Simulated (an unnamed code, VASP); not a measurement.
**BeSe5 in VASP and in the unnamed code**

Contents of INCAR:

```
ALGO     = Normal         # electronic algorithm
EDIFF    = 1E-6           # SCF threshold, eV
EDIFFG   = -0.04          # ionic threshold
ENCUT    = 600            # plane-wave cutoff, eV
GGA      = PE             # functional
IBRION   = 2              # ionic algorithm
ISIF     = 3              # what is computed and relaxed
ISMEAR   = 0              # smearing method
LASPH    = True           # aspherical terms in the spheres
LCHARG   = False          # write CHGCAR
LREAL    = False          # projectors in reciprocal space
LWAVE    = False          # write WAVECAR
NELM     = 100            # most SCF steps
NSW      = 90             # ionic steps
PREC     = Accurate       # precision mode
SIGMA    = 0.1            # smearing width, eV
```

KPOINTS

```
k-points
0
Gamma
  6 6 2
```

The input POSCAR:

```
BeSe5
1.0
    3.3383090300      0.0000000000      0.0000000000
    0.0000000000      3.3383090300      0.0000000000
    0.0000000000      0.0000000000     14.1409695500
Be Se
1 5
Direct
    0.5000000000      0.5000000000      0.0000000000
    0.5000000000      0.5000000000      0.3344822800
    0.5000000000      0.5000000000      0.6655177200
    0.0000000000      0.0000000000      0.1759868000
    0.0000000000      0.0000000000      0.8240132000
    0.0000000000      0.0000000000      0.5000000000
```

Input for the unnamed code:

```yaml
crystal:
  lattice:
    - [3.33830903, 0.0, 0.0]
    - [0.0, 3.33830903, 0.0]
    - [0.0, 0.0, 14.14096955]
  atoms:
    - { symbol: Be, position: [0.5, 0.5, 0.0] }
    - { symbol: Se, position: [0.5, 0.5, 0.33448228] }
    - { symbol: Se, position: [0.5, 0.5, 0.66551772] }
    - { symbol: Se, position: [0.0, 0.0, 0.1759868] }
    - { symbol: Se, position: [0.0, 0.0, 0.8240132] }
    - { symbol: Se, position: [0.0, 0.0, 0.5] }
basis:
  ecutwfc: 420
kpoints:
  mp_grid: { grid: [6, 6, 2] }
hamiltonian:
  xc: pbe
scf:
  occupations: { method: gaussian, width: 0.1 }
  lower_state_search: "off"
output:
  forces: true
  stress: true
  eigenvalues: true
relax:
  adjacent_minimum: "off"
  f_tol: 0.04
  max_steps: 70
  cell: { stress_tol: 0.4 }
```

Change from the starting cell: species swapped into the Hf5Pb type (P4/mmm, No. 123).

Alike in both runs: task relaxation of cell and atoms; functional PBE; k mesh 6 × 6 × 2; occupations gaussian, width 0.1 eV; no spin polarisation.

|  | VASP | unnamed code |
| --- | --- | --- |
| version | VASP 6.6.1 | unnamed code |
| potentials or method | VASP PAW PBE potentials, release 64 (Be, Se), cutoff 600 eV | scalar-relativistic, plane waves, PAW |
| valence electrons in the cell | 32 | 82 |

The unnamed code gave:

| Item | Value |
| --- | --- |
| gap on the k mesh at the Fermi level, each at its own relaxed structure (eV) | none |
| relaxed volume (Å³/atom) | 19.94 |
| relaxed cell length with the largest relative difference (Å) | 11.571 |

**Question.** Estimate VASP's values.

**Answer.** gap on the k mesh at the Fermi level, each at its own relaxed structure (eV): none; relaxed volume (Å³/atom): 19.95; relaxed cell length with the largest relative difference (Å): 11.562.

A gap of «none» marks a metal or a gap that the smearing closes. VASP's potentials hold 32 valence electrons a cell and the unnamed code's 82, so a difference there can come from the potentials and not from the codes.

Noted on VASP's run: the volume moved by over 15 %; too few bands were computed for a metal, which may touch its energy and stress.

Cost of the runs:

|  | VASP | unnamed code |
| --- | --- | --- |
| wall time | not given | 96 s |
| run on | 1 core | 1 thread |
| processor | Intel Xeon Platinum 8559C (Emerald Rapids) | Intel Xeon at 2.8 GHz (Skylake/Cascade Lake) |
| launch command | `mpirun -np 1 vasp_std > vasp.out` | `dft run input.yaml --threads 1 --pin off --max-ram 2560MiB --backend cpu --events-out ev --progress --plain --runs-dir out` |

Each time is that of a single run on a host shared with other jobs, which can slow it. The unnamed code's time covers its whole relaxation, of 12 steps. The unnamed code was a development build.

Follow-up:

There is a warning in the output of the VASP run above:

```
Your highest band is occupied at some k-points! Unless you are
performing a calculation for an insulator or semiconductor, without
unoccupied bands, you have included TOO FEW BANDS!! Please increase
the parameter NBANDS in file INCAR to ensure that the highest band
is unoccupied at all k-points. It is always recommended to include
a few unoccupied bands to accelerate the convergence of
molecular-dynamics runs (even for insulators or semiconductors),
since the presence of unoccupied bands improves wavefunction
prediction and helps to suppress 'band-crossings'.
```

With 20 bands the highest one wasn't always empty. A run without an empty band can't tell whether further states should be occupied, and if they should, its results are off.

The run was repeated with this line in the INCAR, all else as before:

```
NBANDS = 28
```

The warning no longer appears.

|  | first run | second run |
| --- | --- | --- |
| relaxed volume per atom (Å³) | 19.95 | 19.93 |
| relaxed length of the third cell vector (Å) | 11.562 | 11.557 |

Here the values hardly move, which could only be known by checking.

Both runs used VASP 6.6.1, the later one in a build with local bug fixes.
